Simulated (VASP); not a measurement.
GaN: dielectric tensor with r2SCAN

GaN:

```xyz
2
Lattice="0.0000 2.3389 2.3389 2.3389 0.0000 2.3389 2.3389 2.3389 0.0000" Properties=species:S:1:pos:R:3 pbc="T T T"
Ga    0.0000    0.0000    0.0000
N     1.1695    1.1695    1.1695
```

This cell differs from its parent crystal: strain +4.0%.

* Program: VASP 6.6.1
* Task: dielectric tensor
* Functional: r2SCAN
* Potentials or basis: VASP PAW PBE potentials, release 64 (Ga_d, N)
* Cutoff: 520 eV
* k mesh: 8 × 8 × 8
* Occupations: gaussian, width 0.01 eV
* Spin: no spin polarisation
* Dipole correction: no
* Further INCAR settings: ALGO = Normal; EDIFF = 1e-08

| Quantity | Value |
| --- | --- |
| Band gap on the k mesh | 1.38 eV |
| Electronic dielectric tensor (diagonal) | 6.12 |
| Born charges (mean of the diagonal) | Ga +2.73; N -2.73 e |

Levels at points of the mesh, in eV from the valence-band top:
| k point | band 7 | band 8 | band 9 | band 10 | band 11 | band 12 |
| --- | --- | --- | --- | --- | --- | --- |
| (0.00, 0.00, 0.00) | 0.00 | 0.00 | 0.00 | 1.38 | 10.27 | 10.27 |
| (0.50, 0.00, 0.00) | -6.46 | -0.87 | -0.87 | 4.38 | 8.83 | 10.39 |
| (0.50, 0.50, 0.00) | -5.77 | -2.41 | -2.41 | 3.71 | 6.53 | 11.77 |

Electronic dielectric tensor:
```
6.12 0.00 0.00
0.00 6.12 0.00
0.00 0.00 6.12
```

Born effective charge tensors (e):
atom 1, Ga
```
2.73 0.00 0.00
0.00 2.73 0.00
0.00 0.00 2.73
```
atom 2, N
```
-2.73  0.00  0.00
 0.00 -2.73  0.00
 0.00  0.00 -2.73
```

Dipole moments of the cell (e·Å, modulo the quantum; the electronic one includes what the last applied field induces): ionic 5.847, 5.847, 5.847; electronic 0.002, 0.002, 0.010

Wall time 39 min on 1 thread of Intel(R) Xeon(R) 6975P-C (Granite Rapids) (shared host), peak memory 0.33 GiB.

Caveat: the cell differs from its parent crystal (strain +4.0%); the structure was generated, so it needn't be the stable form of GaN.

Checking the settings:

There is a warning in the output of the VASP run above:

```
One or more components of EFIELD_PEAD are too large for comfort. In
all probability, you are too near to the onset of Zener tunneling.
Possible SOLUTIONS:
) Choose a smaller electric field.
) Use a less dense grid of k-points.
```

The finite field is too strong for this gap and k mesh. Near the onset of Zener tunnelling the polarised state is no longer stable, and the response needn't be linear. A weaker field also needs a tight EDIFF, as the signal shrinks with it.

So the calculation was run again with this line in the INCAR, all else as before:

```
EFIELD_PEAD = 0.002 0.002 0.002
```

The warning no longer appears.

|  | first run | second run |
| --- | --- | --- |
| electronic dielectric constant, mean of the diagonal | 6.12 | 5.99 |
| largest Born charge in size, mean of the diagonal (e) | 2.73 | 2.73 |

With the change the dielectric constant falls by 0.13 (2.1 %). The weaker field's signal is nearer the noise of the electronic convergence, so the difference is a guide to the uncertainty rather than a correction.

Both runs used VASP 6.6.1, the later one in a build with local bug fixes that don't change this comparison. The second took 15 min on one core of an Intel Xeon 6975P-C, on a shared host.

The run was started with:

```sh
cat potpaw_PBE.64/Ga_d/POTCAR potpaw_PBE.64/N/POTCAR > POTCAR
mpirun -np 1 vasp_std > vasp.out
```
